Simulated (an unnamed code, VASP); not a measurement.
# TePb in two plane-wave programs, part 2 of 3

One calculation is typed for both programs; each brings its own data sets. How far apart do they land? The cell is taken from a series of runs on this material, whose earlier steps may have relaxed, scaled, displaced or heated it; both programs get it as it stands.

VASP 6.6.1 and the unnamed code.

So far: The starting structure; the unnamed code: zone-centre phonons, LDA.

### Step 3. VASP: zone-centre phonons, LDA

Level of this step: LDA; plane waves and PAW (Pb_d, Te) (VASP).

The same cell, functional (in two slightly different forms) and mesh now go to VASP, with its own data sets.

Lines of VASP's logs that name or quote its potential files are left out.

INCAR reads:

```
SYSTEM = TePb
PREC = Accurate
ENCUT = 500
EDIFF = 1E-08
NELM = 120
ISMEAR = 0
SIGMA = 0.01
LREAL = .FALSE.
ALGO = Normal
GGA = CA
NBANDS = 26
LORBIT = 11
LWAVE = .FALSE.
LCHARG = .FALSE.
ISIF = 2
LDIPOL = .TRUE.
IDIPOL = 3
DIPOL = 0.5 0.5 0.268
LVHAR = .TRUE.
IBRION = 8
LASPH = .TRUE.
GGA_COMPAT = .FALSE.
EFERMI = MIDGAP
NELMDL = -8
KPAR = 2
```

POSCAR reads:

```
TePb
1.0
    3.1883516062      3.1883516062      0.0000000000
   -3.1883516062      3.1883516062      0.0000000000
    0.0000000000      0.0000000000     30.2599944400
Pb Te
2 2
Direct
    0.0000000000      0.0000000000      0.2243523221
    0.5000000000      0.5000000000      0.3119993957
    0.5000000000      0.5000000000      0.2138542847
    0.0000000000      0.0000000000      0.3224974331
```

KPOINTS reads:

```
Automatic mesh
0
Gamma
8 8 1
0 0 0
```

Potentials, in the order of the species: Pb_d and Te (LDA family, release 64).

Started as:

```console
> mpirun -np 2 vasp_std
```

Log:

```text
[banner, memory and clock lines left out]
running    2 mpi-ranks, on    1 nodes
 distrk:  each k-point on    1 cores,    2 groups
 distr:  one band on    1 cores,    1 groups

 POSCAR found type information on POSCAR PbTe
 POSCAR found :  2 types and       4 ions
 LDA part: xc-table for (Slater(with rela. corr.)+CA(PZ))
 , standard interpolation
 POSCAR, INCAR and KPOINTS ok, starting setup
 FFT: planning ... GRIDC
 FFT: planning ... GRID_SOFT
 FFT: planning ... GRID
 WAVECAR not read
 entering main loop
       N       E                     dE             d eps       ncg     rms          rms(c)
DAV:   1     0.341065293847E+03    0.34107E+03   -0.14546E+04   916   0.108E+03
DAV:   2     0.177562100436E+02   -0.32331E+03   -0.31900E+03   960   0.309E+02
DAV:   3    -0.158396921574E+02   -0.33596E+02   -0.33500E+02   990   0.126E+02
DAV:   4    -0.171911949360E+02   -0.13515E+01   -0.13491E+01  1056   0.328E+01
DAV:   5    -0.172241384849E+02   -0.32944E-01   -0.32941E-01  1116   0.491E+00
DAV:   6    -0.172253736129E+02   -0.12351E-02   -0.12351E-02  1166   0.939E-01
DAV:   7    -0.172254031258E+02   -0.29513E-04   -0.29513E-04  1206   0.105E-01
DAV:   8    -0.172254038468E+02   -0.72098E-06   -0.72018E-06  1182   0.159E-02    0.558E+00
DAV:   9    -0.169493142683E+02    0.27609E+00   -0.57215E-01   996   0.472E+00    0.363E+00
DAV:  10    -0.169155975310E+02    0.33717E-01   -0.34031E-01  1018   0.239E+00    0.554E-01
DAV:  11    -0.169053459815E+02    0.10252E-01   -0.56230E-02   884   0.157E+00    0.655E-01
DAV:  12    -0.169064411891E+02   -0.10952E-02   -0.44444E-03   888   0.278E-01    0.767E-01
DAV:  13    -0.169074191504E+02   -0.97796E-03   -0.20482E-02   898   0.867E-01    0.901E-01
DAV:  14    -0.169053028482E+02    0.21163E-02   -0.39384E-03   902   0.447E-01    0.498E-01
[...]
DAV:  27    -0.169067026412E+02   -0.52529E-05   -0.21133E-07   718   0.217E-03    0.974E-04
DAV:  28    -0.169067053704E+02   -0.27292E-05   -0.63886E-08   710   0.962E-04    0.284E-04
DAV:  29    -0.169067066053E+02   -0.12349E-05   -0.12439E-08   722   0.381E-04    0.125E-04
DAV:  30    -0.169067071302E+02   -0.52491E-06   -0.30872E-09   642   0.480E-04    0.117E-04
DAV:  31    -0.169067072316E+02   -0.10139E-06    0.51608E-09   698   0.181E-04    0.228E-04
DAV:  32    -0.169067072711E+02   -0.39432E-07    0.58889E-09   596   0.125E-04    0.168E-05
DAV:  33    -0.169067072812E+02   -0.10147E-07    0.62253E-09   544   0.651E-05    0.382E-05
DAV:  34    -0.169067072851E+02   -0.38558E-08    0.62972E-09   474   0.528E-05
   1 F= -.16906707E+02 E0= -.16906707E+02  d E =0.000000E+00
 Linear response reoptimize wavefunctions to high precision
DAV:   1    -0.169067072876E+02   -0.25548E-08    0.63215E-09   512   0.244E-05
DAV:   2    -0.169067072876E+02    0.14552E-10    0.63601E-09   442   0.117E-05
DAV:   3    -0.169067072877E+02   -0.85493E-10    0.63582E-09   462   0.716E-06
 Linear response DOF=           4
 Linear response progress:
  Degree of freedom:   1/  4
       N       E                     dE             d eps       ncg     rms          rms(c)
RMM:   1    -0.335084966305E+00   -0.33508E+00   -0.21477E-01  1589   0.444E+00
RMM:   2    -0.336606294618E+00   -0.15213E-02   -0.10008E-02  1675   0.835E-01    0.688E-02
RMM:   3    -0.336675852560E+00   -0.69558E-04   -0.13333E-03  1925   0.248E-01    0.397E-02
RMM:   4    -0.336445350286E+00    0.23050E-03   -0.14363E-04  1710   0.835E-02    0.502E-03
RMM:   5    -0.336462333637E+00   -0.16983E-04   -0.34154E-05  1900   0.298E-02    0.248E-03
RMM:   6    -0.336474279681E+00   -0.11946E-04   -0.69121E-06  1901   0.113E-02    0.878E-04
RMM:   7    -0.336477107946E+00   -0.28283E-05   -0.22862E-06  1907   0.393E-03    0.419E-04
RMM:   8    -0.336477695602E+00   -0.58766E-06   -0.89511E-07  1844   0.164E-03    0.860E-05
RMM:   9    -0.336477322013E+00    0.37359E-06   -0.36167E-07  1937   0.827E-04    0.350E-05
RMM:  10    -0.336477500511E+00   -0.17850E-06   -0.21169E-07  1956   0.424E-04    0.198E-05
RMM:  11    -0.336477606968E+00   -0.10646E-06    0.24190E-08  1997   0.231E-04    0.970E-06
RMM:  12    -0.336477550589E+00    0.56379E-07   -0.53572E-08  1991   0.132E-04    0.422E-06
RMM:  13    -0.336477575608E+00   -0.25019E-07   -0.20261E-08  2000   0.862E-05    0.151E-06
RMM:  14    -0.336477567127E+00    0.84807E-08   -0.16241E-08  2037   0.635E-05    0.177E-06
 first order change of Fermi-energy  -0.38503E-04
 force on displaced ion       1 direction 1 :  -1.286   0.000  -0.001
 Linear response progress:
  Degree of freedom:   2/  4
       N       E                     dE             d eps       ncg     rms          rms(c)
RMM:   1    -0.374149028881E+00   -0.37415E+00    0.18316E-01  1129   0.101E+01
RMM:   2    -0.361881071600E+00    0.12268E-01   -0.14054E-01  1248   0.456E+00    0.367E-01
RMM:   3    -0.352382933600E+00    0.94981E-02   -0.83711E-02  1350   0.176E+00    0.150E-01
RMM:   4    -0.351169608756E+00    0.12133E-02   -0.44055E-03  1266   0.508E-01    0.660E-02
RMM:   5    -0.351290501713E+00   -0.12089E-03   -0.64171E-04  1319   0.172E-01    0.479E-02
RMM:   6    -0.351428387349E+00   -0.13789E-03   -0.19024E-04  1327   0.782E-02    0.273E-02
RMM:   7    -0.351613989723E+00   -0.18560E-03   -0.79388E-05  1347   0.425E-02    0.575E-03
RMM:   8    -0.351680075163E+00   -0.66085E-04   -0.15367E-05  1361   0.172E-02    0.353E-03
RMM:   9    -0.351745356784E+00   -0.65282E-04   -0.87094E-06  1183   0.102E-02    0.170E-03
RMM:  10    -0.351762978756E+00   -0.17622E-04   -0.22907E-06  1227   0.547E-03    0.101E-03
RMM:  11    -0.351786616720E+00   -0.23638E-04   -0.31063E-06  1371   0.416E-03    0.537E-04
RMM:  12    -0.351793506327E+00   -0.68896E-05   -0.10769E-06  1435   0.220E-03    0.309E-04
RMM:  13    -0.351794903462E+00   -0.13971E-05   -0.56070E-07  1282   0.173E-03    0.240E-04
RMM:  14    -0.351794203835E+00    0.69963E-06   -0.23040E-07  1325   0.815E-04    0.102E-04
[...]
RMM:  20    -0.351789690048E+00    0.45913E-07    0.14126E-08  1439   0.600E-05    0.409E-06
RMM:  21    -0.351789703310E+00   -0.13262E-07    0.11613E-08  1463   0.482E-05    0.231E-06
RMM:  22    -0.351789734019E+00   -0.30709E-07    0.31981E-09  1474   0.376E-05    0.183E-06
RMM:  23    -0.351789789220E+00   -0.55201E-07    0.46358E-09  1465   0.335E-05    0.126E-06
RMM:  24    -0.351789858429E+00   -0.69209E-07    0.25851E-09  1378   0.320E-05    0.779E-07
RMM:  25    -0.351789888250E+00   -0.29821E-07    0.29133E-09  1388   0.297E-05    0.539E-07
RMM:  26    -0.351789912102E+00   -0.23852E-07    0.95608E-10  1393   0.293E-05    0.186E-07
RMM:  27    -0.351789920504E+00   -0.84021E-08    0.16239E-09  1247   0.285E-05    0.129E-07
 first order change of Fermi-energy  -0.21302E+00
 force on displaced ion       1 direction 3 :   0.000   0.000  -6.853
 Linear response progress:
  Degree of freedom:   3/  4
       N       E                     dE             d eps       ncg     rms          rms(c)
RMM:   1    -0.514860646874E-01   -0.51486E-01    0.46679E-02  2160   0.820E-01
RMM:   2    -0.496809270473E-01    0.18051E-02   -0.23121E-03  1688   0.286E-01    0.497E-02
RMM:   3    -0.499505937313E-01   -0.26967E-03   -0.73211E-04  2025   0.129E-01    0.492E-02
RMM:   4    -0.499843438027E-01   -0.33750E-04   -0.40886E-05  1906   0.365E-02    0.404E-02
RMM:   5    -0.500849686334E-01   -0.10062E-03   -0.23953E-05  1875   0.256E-02    0.266E-03
RMM:   6    -0.500918028757E-01   -0.68342E-05   -0.20108E-06  1988   0.835E-03    0.109E-03
RMM:   7    -0.500917342725E-01    0.68603E-07   -0.19178E-07  1901   0.286E-03    0.425E-04
RMM:   8    -0.500910272596E-01    0.70701E-06   -0.21297E-08  1996   0.116E-03    0.458E-04
RMM:   9    -0.500913044807E-01   -0.27722E-06   -0.37309E-08  1948   0.490E-04    0.213E-04
RMM:  10    -0.500911719384E-01    0.13254E-06    0.41026E-09  2021   0.195E-04    0.146E-04
RMM:  11    -0.500910462222E-01    0.12572E-06    0.71380E-09  1952   0.910E-05    0.548E-05
RMM:  12    -0.500910391603E-01    0.70620E-08   -0.61966E-08  2002   0.507E-05    0.195E-05
 first order change of Fermi-energy  -0.68716E-04
 force on displaced ion       3 direction 1 :  -1.756   0.000  -0.000
 Linear response progress:
  Degree of freedom:   4/  4
       N       E                     dE             d eps       ncg     rms          rms(c)
RMM:   1    -0.792985521499E-01   -0.79299E-01   -0.58788E-03  1587   0.408E+00
RMM:   2    -0.650251255421E-01    0.14273E-01   -0.22978E-02  1232   0.178E+00    0.147E-01
RMM:   3    -0.639037356104E-01    0.11214E-02   -0.11964E-02  1213   0.716E-01    0.672E-02
RMM:   4    -0.637764147163E-01    0.12732E-03   -0.66421E-03  1217   0.268E-01    0.431E-02
RMM:   5    -0.634164231594E-01    0.35999E-03   -0.22157E-03  1289   0.995E-02    0.367E-02
RMM:   6    -0.633437235196E-01    0.72700E-04   -0.86957E-04  1174   0.533E-02    0.139E-02
RMM:   7    -0.633366263851E-01    0.70971E-05   -0.29676E-04  1285   0.397E-02    0.621E-03
RMM:   8    -0.633155793020E-01    0.21047E-04   -0.19308E-05  1298   0.119E-02    0.351E-03
RMM:   9    -0.633353685279E-01   -0.19789E-04   -0.18970E-05  1155   0.715E-03    0.177E-03
RMM:  10    -0.633620856438E-01   -0.26717E-04   -0.11115E-05  1265   0.438E-03    0.144E-03
RMM:  11    -0.633649349292E-01   -0.28493E-05   -0.67172E-06  1226   0.208E-03    0.115E-03
RMM:  12    -0.633835483174E-01   -0.18613E-04   -0.30426E-06  1297   0.239E-03    0.440E-04
RMM:  13    -0.633837010405E-01   -0.15272E-06   -0.14469E-06  1335   0.878E-04    0.272E-04
RMM:  14    -0.633845830940E-01   -0.88205E-06   -0.94924E-07  1335   0.791E-04    0.245E-04
[...]
RMM:  21    -0.633827159083E-01    0.17132E-07    0.32435E-08  1429   0.413E-05    0.651E-06
RMM:  22    -0.633827010499E-01    0.14858E-07    0.25561E-08  1450   0.359E-05    0.233E-06
RMM:  23    -0.633827204213E-01   -0.19371E-07    0.43390E-08  1425   0.248E-05    0.304E-06
RMM:  24    -0.633827477501E-01   -0.27329E-07    0.36157E-08  1405   0.213E-05    0.296E-06
RMM:  25    -0.633827893433E-01   -0.41593E-07    0.36260E-08  1338   0.203E-05    0.791E-07
RMM:  26    -0.633828120899E-01   -0.22747E-07    0.28654E-08  1242   0.190E-05    0.672E-07
RMM:  27    -0.633828386393E-01   -0.26549E-07    0.24754E-08  1238   0.185E-05    0.798E-07
RMM:  28    -0.633828424864E-01   -0.38471E-08    0.11477E-08  1000   0.176E-05    0.776E-07
 first order change of Fermi-energy  -0.32841E-01
 force on displaced ion       3 direction 3 :   0.000   0.000  -3.893
 Linear response finished
```

### Correction: the dipole correction in a response run

The input of VASP's phonon run in step 3 combines linear response (IBRION = 8) with the dipole correction (LDIPOL). VASP doesn't warn of that, but in this version the combination can spoil the modes that move atoms along the normal. The modes show it: a free slab can be moved in any direction at no cost, so three of them must be zero, yet only two lie within 10 cm⁻¹ of zero.

The rerun leaves the dipole correction out. Changes to INCAR:

```diff
-LDIPOL = .TRUE.
-IDIPOL = 3
-DIPOL = 0.5 0.5 0.268
-LVHAR = .TRUE.
-KPAR = 2
+KPAR = 4
```

KPAR shares the k points among the ranks. The runs of the test:

| run | LDIPOL |
| --- | --- |
| first run | on |
| rerun | off |
| finite displacements | on |

The modes in cm⁻¹, with imaginary ones negative and each column sorted, so that a row need not be the same vibration throughout:

| no. | first run | rerun | finite displacements |
| --- | --- | --- | --- |
| 1 | -30.3 | -0.3 | -0.2 |
| 2 | -0.3 | -0.3 | -0.2 |
| 3 | -0.3 | -0.2 | -0.1 |
| 4 | 35.3 | 35.3 | 34.5 |
| 5 | 35.3 | 35.3 | 34.5 |
| 6 | 44.5 | 44.6 | 44.7 |
| 7 | 53.3 | 53.3 | 53.0 |
| 8 | 53.3 | 53.3 | 53.0 |
| 9 | 82.3 | 82.3 | 81.2 |
| 10 | 82.3 | 82.3 | 81.2 |
| 11 | 114.9 | 115.0 | 115.0 |
| 12 | 142.5 | 133.7 | 133.8 |

Finite displacements (IBRION = 6) are an independent check, and do work with the dipole correction. Row by row, the rerun and that check differ by at most 1.2 cm⁻¹. Differences are taken before rounding. The first run was on 2 MPI ranks of AMD EPYC 9R45 (Zen 5), shared host. The new runs used another build of VASP 6.6.1, on 4 MPI ranks of AMD EPYC (Zen 3) in a virtual machine, shared host.

Row by row, the first run and the rerun differ most at no. 1 (-30.3 against -0.3 cm⁻¹) and no. 12 (142.5 against 133.7 cm⁻¹). The new values replace the first ones. The other numbers above are still those of the first settings.

[end of part 2 of 3]

[Lines on the potential files, build, host, timing and source positions are cut from VASP's logs without a mark.]

[Logs are printed without paths, hosts, clocks, repeated set-up lines and the standing remarks that a program may print on its own settings, such as how far it seeks lower states.]

[Hosts, paths, dates, database ids (printed as entryN), source tags and the programs' standing remarks are cut or masked in the printed files.]

[VASP runs that did not converge can be left out without a line of their own.]
